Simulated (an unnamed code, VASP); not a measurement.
# Te2Pt in two plane-wave programs, part 2 of 2

Wanted: the spread between two codes on one cell, functional and k mesh. The cell is taken from a series of runs on this material, whose earlier steps may have relaxed, scaled, displaced or heated it; both programs get it as it stands.

VASP 6.6.1 and the unnamed code.

So far: Starting point; the unnamed code: zone-centre phonons, PBE.

**3. VASP: zone-centre phonons, PBE**

Level of this step: PBE; plane waves and PAW (Pt, Te) (VASP).

The same cell, functional, mesh and smearing now go to VASP, with its own data sets.

Lines of VASP's logs that name or quote its potential files are left out.

INCAR reads:

```
SYSTEM = Te2Pt
PREC = Accurate
ENCUT = 500
EDIFF = 1E-08
NELM = 120
ISMEAR = 1
SIGMA = 0.2
LREAL = .FALSE.
ALGO = Normal
GGA = PE
NBANDS = 17
LASPH = .TRUE.
LORBIT = 11
LWAVE = .FALSE.
LCHARG = .FALSE.
ISIF = 2
LDIPOL = .TRUE.
IDIPOL = 3
DIPOL = 0.5 0.5 0.323
LVHAR = .TRUE.
IBRION = 8
GGA_COMPAT = .FALSE.
NELMDL = -8
KPAR = 2
```

POSCAR reads:

```
Te2Pt
1.0
    4.0597204667      0.0000000000      0.0000000000
   -2.0298602334      3.3805971697      0.0000000000
    0.0000000000      0.0000000000     31.0000000000
Pt Te
1 2
Direct
    0.3280357283      0.6560714565      0.3225806452
    0.6693154692      0.3386309384      0.3711096519
    0.6693154692      0.3386309384      0.2740516385
```

KPOINTS reads:

```
Automatic mesh
0
Gamma
12 12 1
0 0 0
```

PAW data sets: Pt and Te (PBE family, release 64).

On the command line:

```console
> mpirun -np 2 vasp_std
```

Numbers of over 12 decimals in the logs are rounded to 6 here.

Log:

```text
[banner, memory and clock lines left out]
running    2 mpi-ranks, on    1 nodes
 distrk:  each k-point on    1 cores,    2 groups
 distr:  one band on    1 cores,    1 groups

 POSCAR found type information on POSCAR PtTe
 POSCAR found :  2 types and       3 ions
 LDA part: xc-table for (Slater+PW92), standard interpolation
 POSCAR, INCAR and KPOINTS ok, starting setup
 FFT: planning ... GRIDC
 FFT: planning ... GRID_SOFT
 FFT: planning ... GRID
 WAVECAR not read
 entering main loop
       N       E                     dE             d eps       ncg     rms          rms(c)
DAV:   1     0.157082459663E+03    0.15708E+03   -0.61667E+03  1462   0.847E+02
DAV:   2     0.623439550825E+01   -0.15085E+03   -0.14278E+03  2503   0.142E+02
DAV:   3    -0.125186041216E+02   -0.18753E+02   -0.18559E+02  1821   0.616E+01
DAV:   4    -0.128764639832E+02   -0.35786E+00   -0.35668E+00  2069   0.103E+01
DAV:   5    -0.128833732313E+02   -0.69092E-02   -0.69089E-02  2353   0.140E+00
DAV:   6    -0.128834374993E+02   -0.64268E-04   -0.64267E-04  2201   0.108E-01
DAV:   7    -0.128834400861E+02   -0.25868E-05   -0.25869E-05  2375   0.189E-02
DAV:   8    -0.128834401338E+02   -0.47680E-07   -0.47549E-07  2213   0.208E-03    0.125E+01
DAV:   9    -0.126735877779E+02    0.20985E+00   -0.12186E+00  1505   0.857E+00    0.776E+00
DAV:  10    -0.127134233492E+02   -0.39836E-01   -0.12067E+00  1815   0.908E+00    0.265E+00
DAV:  11    -0.125638502299E+02    0.14957E+00   -0.56186E-01  1768   0.603E+00    0.394E-01
DAV:  12    -0.125663278313E+02   -0.24776E-02   -0.35705E-02  1869   0.107E+00    0.322E-01
DAV:  13    -0.125654836782E+02    0.84415E-03   -0.33286E-03  1897   0.448E-01    0.993E-02
DAV:  14    -0.125654958057E+02   -0.12127E-04   -0.11952E-04  1914   0.813E-02    0.554E-02
[...]
DAV:  24    -0.125656644692E+02   -0.55356E-06   -0.25399E-08  1375   0.423E-04    0.258E-04
DAV:  25    -0.125656648921E+02   -0.42288E-06   -0.63560E-09  1498   0.470E-04    0.933E-05
DAV:  26    -0.125656650481E+02   -0.15592E-06   -0.13814E-09  1526   0.129E-04    0.119E-04
DAV:  27    -0.125656651630E+02   -0.11491E-06    0.18372E-10  1504   0.996E-05    0.127E-04
DAV:  28    -0.125656651924E+02   -0.29416E-07   -0.63256E-10  1504   0.137E-04    0.504E-05
DAV:  29    -0.125656652249E+02   -0.32475E-07    0.31740E-10  1327   0.122E-04    0.327E-05
DAV:  30    -0.125656652354E+02   -0.10579E-07    0.58752E-10  1482   0.563E-05    0.163E-05
DAV:  31    -0.125656652403E+02   -0.48931E-08    0.64252E-10  1167   0.142E-05
   1 F= -.12565665E+02 E0= -.12563355E+02  d E =-.693077E-02
 Linear response reoptimize wavefunctions to high precision
DAV:   1    -0.125656652413E+02   -0.94110E-09    0.65492E-10  1300   0.117E-05
DAV:   2    -0.125656652413E+02   -0.38199E-10    0.66022E-10  1296   0.295E-06
 Linear response DOF=           6
 Linear response progress:
  Degree of freedom:   1/  6
       N       E                     dE             d eps       ncg     rms          rms(c)
RMM:   1    -0.260523922281E+00   -0.26052E+00   -0.27561E-01  4635   0.326E+00
RMM:   2    -0.256098925235E+00    0.44250E-02   -0.62180E-03  3863   0.460E-01    0.162E-01
RMM:   3    -0.256253002113E+00   -0.15408E-03   -0.23415E-04  3799   0.992E-02    0.101E-01
[... 3 lines left out ...]
RMM:   7    -0.256747295756E+00    0.91880E-05   -0.73916E-07  4267   0.460E-03    0.949E-04
RMM:   8    -0.256737929468E+00    0.93663E-05   -0.77529E-09  4219   0.142E-03    0.182E-04
RMM:   9    -0.256736754822E+00    0.11746E-05   -0.23320E-07  4477   0.330E-04    0.582E-05
RMM:  10    -0.256736982416E+00   -0.22759E-06   -0.23584E-07  4418   0.175E-04    0.198E-05
RMM:  11    -0.256737208983E+00   -0.22657E-06   -0.18134E-07  4659   0.620E-05    0.926E-06
RMM:  12    -0.256737350301E+00   -0.14132E-06   -0.62867E-08  4463   0.396E-05    0.238E-06
RMM:  13    -0.256737366657E+00   -0.16356E-07   -0.68786E-09  4687   0.300E-05    0.160E-06
RMM:  14    -0.256737354605E+00    0.12052E-07   -0.20495E-08  4078   0.258E-05    0.774E-07
RMM:  15    -0.256737349867E+00    0.47375E-08   -0.31290E-09  3526   0.250E-05    0.205E-07
 first order change of Fermi-energy   0.95184E-03
 force on displaced ion       1 direction 1 :  -4.774  -0.030   0.000
 Linear response progress:
  Degree of freedom:   2/  6
       N       E                     dE             d eps       ncg     rms          rms(c)
RMM:   1    -0.259653890894E+00   -0.25965E+00   -0.27314E-01  2713   0.326E+00
RMM:   2    -0.255994399471E+00    0.36595E-02   -0.60862E-03  2251   0.457E-01    0.162E-01
RMM:   3    -0.256121539760E+00   -0.12714E-03   -0.26892E-04  2236   0.104E-01    0.999E-02
RMM:   4    -0.256709691542E+00   -0.58815E-03   -0.41487E-04  2364   0.114E-01    0.201E-02
RMM:   5    -0.256670148186E+00    0.39543E-04   -0.27027E-05  2460   0.305E-02    0.114E-02
RMM:   6    -0.256628242322E+00    0.41906E-04   -0.10126E-05  2430   0.174E-02    0.415E-03
RMM:   7    -0.256624438227E+00    0.38041E-05   -0.55195E-07  2512   0.465E-03    0.118E-03
RMM:   8    -0.256608570445E+00    0.15868E-04   -0.94575E-08  2533   0.150E-03    0.460E-04
[...]
RMM:  11    -0.273447733531E+00   -0.45276E-05   -0.46138E-07  2568   0.130E-03    0.872E-04
RMM:  12    -0.273465174103E+00   -0.17441E-04   -0.12797E-06  2644   0.237E-03    0.478E-04
RMM:  13    -0.273472080974E+00   -0.69069E-05   -0.51727E-07  2747   0.103E-03    0.297E-04
RMM:  14    -0.273476048872E+00   -0.39679E-05   -0.37889E-07  2679   0.847E-04    0.160E-04
RMM:  15    -0.273475209181E+00    0.83969E-06   -0.22535E-07  2839   0.604E-04    0.865E-05
RMM:  16    -0.273474473108E+00    0.73607E-06   -0.29742E-09  2844   0.351E-04    0.642E-05
RMM:  17    -0.273473999217E+00    0.47389E-06    0.51828E-08  2809   0.199E-04    0.364E-05
RMM:  18    -0.273473351896E+00    0.64732E-06    0.11318E-07  2771   0.119E-04    0.246E-05
RMM:  19    -0.273472714611E+00    0.63728E-06    0.24672E-09  2767   0.847E-05    0.125E-05
RMM:  20    -0.273472692316E+00    0.22295E-07    0.76787E-08  2685   0.373E-05    0.496E-06
RMM:  21    -0.273472717695E+00   -0.25379E-07    0.66051E-08  2574   0.280E-05    0.318E-06
RMM:  22    -0.273472725254E+00   -0.75584E-08    0.26160E-09  2350   0.232E-05    0.149E-06
 first order change of Fermi-energy  -0.35639E-01
 force on displaced ion       1 direction 3 :   0.000  -0.003  -3.831
 Linear response progress:
  Degree of freedom:   4/  6
       N       E                     dE             d eps       ncg     rms          rms(c)
RMM:   1    -0.424210143692E-01   -0.42421E-01    0.33098E-02  6242   0.104E+00
RMM:   2    -0.417620169451E-01    0.65900E-03   -0.20751E-03  4116   0.229E-01    0.771E-02
RMM:   3    -0.416704860444E-01    0.91531E-04   -0.13458E-04  4051   0.631E-02    0.496E-02
RMM:   4    -0.415954454020E-01    0.75041E-04   -0.26943E-05  4321   0.280E-02    0.183E-02
RMM:   5    -0.415749691802E-01    0.20476E-04   -0.28411E-06  4416   0.982E-03    0.478E-03
RMM:   6    -0.415750646701E-01   -0.95490E-07   -0.53562E-07  4491   0.365E-03    0.199E-03
RMM:   7    -0.415750719673E-01   -0.72973E-08   -0.17136E-07  4517   0.100E-03    0.132E-03
RMM:   8    -0.415749503132E-01    0.12165E-06   -0.32614E-07  4482   0.427E-04    0.507E-04
RMM:   9    -0.415747009161E-01    0.24940E-06   -0.44747E-08  4490   0.442E-04    0.899E-05
RMM:  10    -0.415746720227E-01    0.28893E-07   -0.20362E-07  4602   0.120E-04    0.330E-05
RMM:  11    -0.415746859229E-01   -0.13900E-07   -0.30188E-08  4510   0.541E-05    0.121E-05
RMM:  12    -0.415747031435E-01   -0.17221E-07   -0.28335E-08  4645   0.275E-05    0.502E-06
RMM:  13    -0.415747121554E-01   -0.90119E-08   -0.14727E-08  4505   0.201E-05    0.239E-06
 first order change of Fermi-energy  -0.54463E-03
 force on displaced ion       2 direction 1 :  -2.910  -0.012   0.001
 Linear response progress:
  Degree of freedom:   5/  6
       N       E                     dE             d eps       ncg     rms          rms(c)
RMM:   1    -0.418289785150E-01   -0.41829E-01    0.28291E-02  3581   0.103E+00
RMM:   2    -0.410716298371E-01    0.75735E-03   -0.19649E-03  2389   0.225E-01    0.729E-02
RMM:   3    -0.409769548994E-01    0.94675E-04   -0.11776E-04  2436   0.606E-02    0.462E-02
RMM:   4    -0.408974479292E-01    0.79507E-04   -0.28536E-05  2537   0.277E-02    0.195E-02
RMM:   5    -0.408713092537E-01    0.26139E-04   -0.13980E-05  2580   0.172E-02    0.955E-03
RMM:   6    -0.408637337839E-01    0.75755E-05   -0.49016E-06  2560   0.802E-03    0.337E-03
RMM:   7    -0.408634955342E-01    0.23825E-06   -0.29897E-07  2590   0.264E-03    0.116E-03
RMM:   8    -0.408633265260E-01    0.16901E-06   -0.11623E-07  2616   0.974E-04    0.587E-04
RMM:   9    -0.408628355843E-01    0.49094E-06   -0.37668E-08  2591   0.430E-04    0.154E-04
RMM:  10    -0.408625811064E-01    0.25448E-06   -0.64338E-08  2621   0.204E-04    0.515E-05
RMM:  11    -0.408625042749E-01    0.76832E-07   -0.97639E-08  2629   0.101E-04    0.190E-05
RMM:  12    -0.408624900103E-01    0.14265E-07   -0.69243E-08  2658   0.509E-05    0.150E-05
RMM:  13    -0.408625197556E-01   -0.29745E-07   -0.32551E-08  2682   0.611E-05    0.707E-06
RMM:  14    -0.408625220999E-01   -0.23443E-08   -0.15650E-08  2741   0.317E-05    0.471E-06
 first order change of Fermi-energy  -0.58125E-01
 force on displaced ion       2 direction 2 :   0.000  -2.887   0.031
 Linear response progress:
  Degree of freedom:   6/  6
       N       E                     dE             d eps       ncg     rms          rms(c)
RMM:   1    -0.741141722188E-01   -0.74114E-01    0.81967E-02  4090   0.116E+00
RMM:   2    -0.724954300726E-01    0.16187E-02   -0.31988E-03  2556   0.329E-01    0.267E-01
RMM:   3    -0.717562386467E-01    0.73919E-03   -0.17867E-02  2737   0.438E-01    0.288E-01
[... 16 lines left out ...]
RMM:  20    -0.678222381382E-01    0.21634E-06   -0.19923E-08  2792   0.426E-05    0.535E-06
RMM:  21    -0.678221683679E-01    0.69770E-07   -0.22750E-08  2740   0.298E-05    0.292E-06
RMM:  22    -0.678221709694E-01   -0.26015E-08   -0.16803E-08  2430   0.183E-05    0.282E-06
 first order change of Fermi-energy  -0.13103E+01
 force on displaced ion       2 direction 3 :   0.000  -0.005  -7.085
 Linear response finished
```

OUTCAR, selected parts (step 3):

```text
ion  position               nearest neighbor table
   1  0.328  0.656  0.323-   2 2.75   3 2.75   2 2.75   3 2.75   2 2.75   3 2.75
   2  0.669  0.339  0.371-   1 2.75   1 2.75   1 2.75   3 3.01
   3  0.669  0.339  0.274-   1 2.75   1 2.75   1 2.75   2 3.01

  LATTYP: Found a base centered orthorhombic cell.
 ALAT       =     4.0597204667
 B/A-ratio  =     1.6654334688
 C/A-ratio  =     7.6359937228

 Subroutine GETGRP returns: Found  4 space group operations
 (whereof  2 operations were pure point group operations)

The static configuration has the point symmetry C_1h.
 The point group associated with its full space group is C_2v.

 Found     43 irreducible k-points:

   k-points           NKPTS =     43   k-points in BZ     NKDIM =     43   number of bands    NBANDS=     17

   dimension x,y,z NGX =    30 NGY =   30 NGZ =  240
   dimension x,y,z NGXF=    60 NGYF=   60 NGZF=  480

   ENCUT  =  500.0 eV  36.75 Ry    6.06 a.u.   7.40  7.19 56.52*2*pi/ulx,y,z

   NELECT =      22.0000    total number of electrons

 k-points in reciprocal lattice and weights: Automatic mesh
   0.00000000  0.00000000  0.00000000       0.007
   0.08333333  0.00000000  0.00000000       0.028
   0.16666667 -0.00000000  0.00000000       0.028
   0.25000000  0.00000000  0.00000000       0.028
   0.33333333  0.00000000  0.00000000       0.028
   0.41666667  0.00000000  0.00000000       0.028
   0.50000000  0.00000000  0.00000000       0.014
   0.00000000  0.08333333  0.00000000       0.014
   0.08333333  0.08333333  0.00000000       0.028
[...]
0.16666667  0.41666667  0.00000000       0.014
   0.00000000  0.50000000  0.00000000       0.007

 dipolmoment           0.000000      0.000000      0.000000 electrons x Angstroem

 average (electrostatic) potential at core
       1 -76.2468       2 -97.2491       3 -97.2491

  Total       -1.2644491     -0.4074790     -0.0570478      0.0000000      0.0000000      0.0000000
  in kB       -4.7616853     -1.5344919     -0.2148315      0.0000000      0.0000000      0.0000000
  external PRESSURE =      -2.1703362 kB  Pullay stress =       0.0000000 kB

  energy-cutoff  :      500.00
  volume of cell :      425.45
      direct lattice vectors                 reciprocal lattice vectors
     4.059720467  0.000000000  0.000000000     0.246322378  0.147902863  0.000000000
    -2.029860233  3.380597170  0.000000000     0.000000000  0.295805726  0.000000000
     0.000000000  0.000000000 31.000000000     0.000000000  0.000000000  0.032258065

 POSITION                                       TOTAL-FORCE (eV/Angst)
 -----------------------------------------------------------------------------------
      0.00000      2.21791     10.00000        -0.000000      0.001849      0.000000
      2.02986      1.14477     11.50440         0.000000     -0.000924     -0.014360
      2.02986      1.14477      8.49560         0.000000     -0.000924      0.014360
 -----------------------------------------------------------------------------------
    total drift:                                0.000000     -0.000143      0.000014

 Eigenvectors and eigenvalues of the dynamical matrix
 ----------------------------------------------------

   1 f  =    4.582342 THz    28.791703 2PiTHz  152.850472 cm-1    18.951035 meV
             X         Y         Z           dx          dy          dz
      0.000000  2.217913 10.000000    -0.000000    0.042306   -0.000000
      2.029860  1.144775 11.504399     0.000000   -0.026057   -0.705993
      2.029860  1.144775  8.495601     0.000000   -0.026057    0.705993

   2 f  =    3.357662 THz    21.096812 2PiTHz  111.999546 cm-1    13.886168 meV
             X         Y         Z           dx          dy          dz
      0.000000  2.217913 10.000000    -0.000000   -0.000000   -0.656649
      2.029860  1.144775 11.504399     0.000000   -0.108708    0.522100
      2.029860  1.144775  8.495601    -0.000000    0.108708    0.522100

   3 f  =    3.247528 THz    20.404818 2PiTHz  108.325860 cm-1    13.430689 meV
             X         Y         Z           dx          dy          dz
      0.000000  2.217913 10.000000     0.753068   -0.000000   -0.000000
      2.029860  1.144775 11.504399    -0.465236    0.000000   -0.000000
      2.029860  1.144775  8.495601    -0.465236    0.000000    0.000000

   4 f  =    3.223021 THz    20.250836 2PiTHz  107.508395 cm-1    13.329336 meV
             X         Y         Z           dx          dy          dz
      0.000000  2.217913 10.000000     0.000000    0.751544   -0.000000
      2.029860  1.144775 11.504399    -0.000000   -0.464776    0.039672
      2.029860  1.144775  8.495601    -0.000000   -0.464776   -0.039672

   5 f  =    2.565839 THz    16.121645 2PiTHz   85.587192 cm-1    10.611455 meV
             X         Y         Z           dx          dy          dz
      0.000000  2.217913 10.000000    -0.000000   -0.000000   -0.000000
      2.029860  1.144775 11.504399    -0.707107    0.000000    0.000000
      2.029860  1.144775  8.495601     0.707107   -0.000000    0.000000

   6 f  =    2.536648 THz    15.938227 2PiTHz   84.613458 cm-1    10.490727 meV
             X         Y         Z           dx          dy          dz
      0.000000  2.217913 10.000000    -0.000000   -0.000000   -0.082987
      2.029860  1.144775 11.504399     0.000000    0.698471    0.093244
      2.029860  1.144775  8.495601    -0.000000   -0.698471    0.093244

   7 f/i=    0.000698 THz     0.004387 2PiTHz    0.023292 cm-1     0.002888 meV
             X         Y         Z           dx          dy          dz
      0.000000  2.217913 10.000000     0.000000    0.658325    0.000000
      2.029860  1.144775 11.504399     0.000000    0.532263    0.000080
      2.029860  1.144775  8.495601     0.000000    0.532263   -0.000080

   8 f/i=    0.001157 THz     0.007271 2PiTHz    0.038603 cm-1     0.004786 meV
             X         Y         Z           dx          dy          dz
      0.000000  2.217913 10.000000     0.657943   -0.000000   -0.000000
      2.029860  1.144775 11.504399     0.532500   -0.000000   -0.000000
      2.029860  1.144775  8.495601     0.532500   -0.000000    0.000000

   9 f/i=    0.434115 THz     2.727627 2PiTHz   14.480526 cm-1     1.795356 meV
             X         Y         Z           dx          dy          dz
      0.000000  2.217913 10.000000    -0.000000    0.000000   -0.749617
      2.029860  1.144775 11.504399    -0.000000    0.017901   -0.467672
      2.029860  1.144775  8.495601     0.000000   -0.017901   -0.467672

 ELASTIC MODULI CONTR FROM IONIC RELAXATION (kBar)
 Direction    XX          YY          ZZ          XY          YZ          ZX
 --------------------------------------------------------------------------------
 XX        -127.5396    -62.6207   -133.7446      0.0000     -0.0000      0.0000
 YY         -62.6207   -111.9713   -126.1695      0.0000      0.0000      0.0000
 ZZ        -133.7446   -126.1695   -185.3178      0.0000     -0.0000      0.0000
 XY           0.0000      0.0000      0.0000    -40.1048     -0.0000      0.0000
 YZ          -0.0000      0.0000     -0.0000     -0.0000    -54.0091      0.0000
 ZX           0.0000      0.0000      0.0000      0.0000      0.0000    -50.7370
 --------------------------------------------------------------------------------

 vacuum level on the upper side and lower side of the slab         2.204         2.204
```

Energies printed during the response cycles are not total energies of the cell.

**4. Side by side**

Known differences besides the potentials themselves: the unnamed code cuts the interaction across the vacuum, VASP repeats the sheet with a dipole correction (LDIPOL); the data sets hold 50 valence electrons in the unnamed code (on its PAW soft_1 files) and 22 in VASP; the cutoff is 420 eV in the unnamed code and 500 eV in VASP. Total energies have different zeros and are not compared.

The two programs side by side:

| quantity | unnamed code | VASP | difference |
| --- | --- | --- | --- |
| optical mode 1 (cm⁻¹) | 84.6 | 84.6 | -0.02 % |
| optical mode 2 (cm⁻¹) | 85.7 | 85.6 | +0.13 % |
| optical mode 3 (cm⁻¹) | 107.5 | 107.5 | -0.04 % |
| optical mode 4 (cm⁻¹) | 108.2 | 108.3 | -0.07 % |
| optical mode 5 (cm⁻¹) | 112.0 | 112.0 | -0.02 % |
| optical mode 6 (cm⁻¹) | 152.1 | 152.9 | -0.48 % |

Modes are paired by rising frequency, not by their patterns, so a pair may set unlike modes beside each other; they are those without the splitting of longitudinal modes. Where the cell holds vacuum, a pressure given here is an average over it and none of the material.

**5. Summary of results**

| Property | Result |
| --- | --- |
| r.m.s. difference of the optical zone-centre modes, each program's sorted by frequency (zone-centre phonons, PBE) | 0.30 cm⁻¹ |

What this shows: The r.m.s. difference of the optical zone-centre modes, each program's sorted by frequency is 0.30 cm⁻¹ (zone-centre phonons, PBE). The data sets hold unlike numbers of valence electrons (50 in the unnamed code and 22 in VASP), so part of the differences may come from the potentials. What causes the difference of the zone-centre phonons, PBE pair stays open here. Such differences can come from data sets, numerical settings and the points named under the comparisons, not from the functional's error against experiment.

**Going back: the dipole correction in a response run**

The input of VASP's phonon run in step 3 combines linear response (IBRION = 8) with the dipole correction (LDIPOL). VASP doesn't warn of that, but in this version the combination can spoil the modes that move atoms along the normal. The modes show it: a free slab can be moved in any direction at no cost, so three of them must be zero, yet only two lie within 10 cm⁻¹ of zero.

The rerun leaves the dipole correction out. Changes to INCAR:

```diff
-LDIPOL = .TRUE.
-IDIPOL = 3
-DIPOL = 0.5 0.5 0.323
-LVHAR = .TRUE.
-KPAR = 2
+KPAR = 8
```

KPAR shares the k points among the ranks. The runs of the test:

| run | LDIPOL |
| --- | --- |
| first run | on |
| rerun | off |
| finite displacements | on |

The modes in cm⁻¹, with imaginary ones negative and each column sorted, so that a row need not be the same vibration throughout:

| no. | first run | rerun | finite displacements | unnamed code, unchanged |
| --- | --- | --- | --- | --- |
| 1 | -14.5 | 0.0 | 0.0 | 0.0 |
| 2 | 0.0 | 0.0 | 0.0 | 0.0 |
| 3 | 0.0 | 0.0 | 0.0 | 0.0 |
| 4 | 84.6 | 84.5 | 84.4 | 84.6 |
| 5 | 85.6 | 85.6 | 85.5 | 85.7 |
| 6 | 107.5 | 107.5 | 107.6 | 107.5 |
| 7 | 108.3 | 108.3 | 108.5 | 108.2 |
| 8 | 112.0 | 111.7 | 111.6 | 112.0 |
| 9 | 152.9 | 152.9 | 152.9 | 152.1 |

Finite displacements (IBRION = 6) are an independent check, and do work with the dipole correction. Row by row, the rerun and that check differ by at most 0.2 cm⁻¹. The first run was on 2 MPI ranks of AMD EPYC 7R43 (Zen 3), shared host. The new runs used another build of VASP 6.6.1, on 8 MPI ranks of AMD EPYC (Zen 3) in a virtual machine, shared host.

Row by row, the first run and the rerun differ most at no. 1 (-14.5 against 0.0 cm⁻¹). Row by row, the rerun and the unnamed code differ by at most 0.8 cm⁻¹. These values supersede the first ones. Other numbers and conclusions above still rest on the first settings, and may be off too.

[Lines on the potential files, build, host, timing and source positions are cut from VASP's logs without a mark.]

[Logs are printed without paths, hosts, clocks, repeated set-up lines and the standing remarks that a program may print on its own settings, such as how far it seeks lower states.]

[Hosts, paths, dates, database ids (printed as entryN), source tags and the programs' standing remarks are cut or masked in the printed files.]

[VASP runs that did not converge can be left out without a line of their own.]
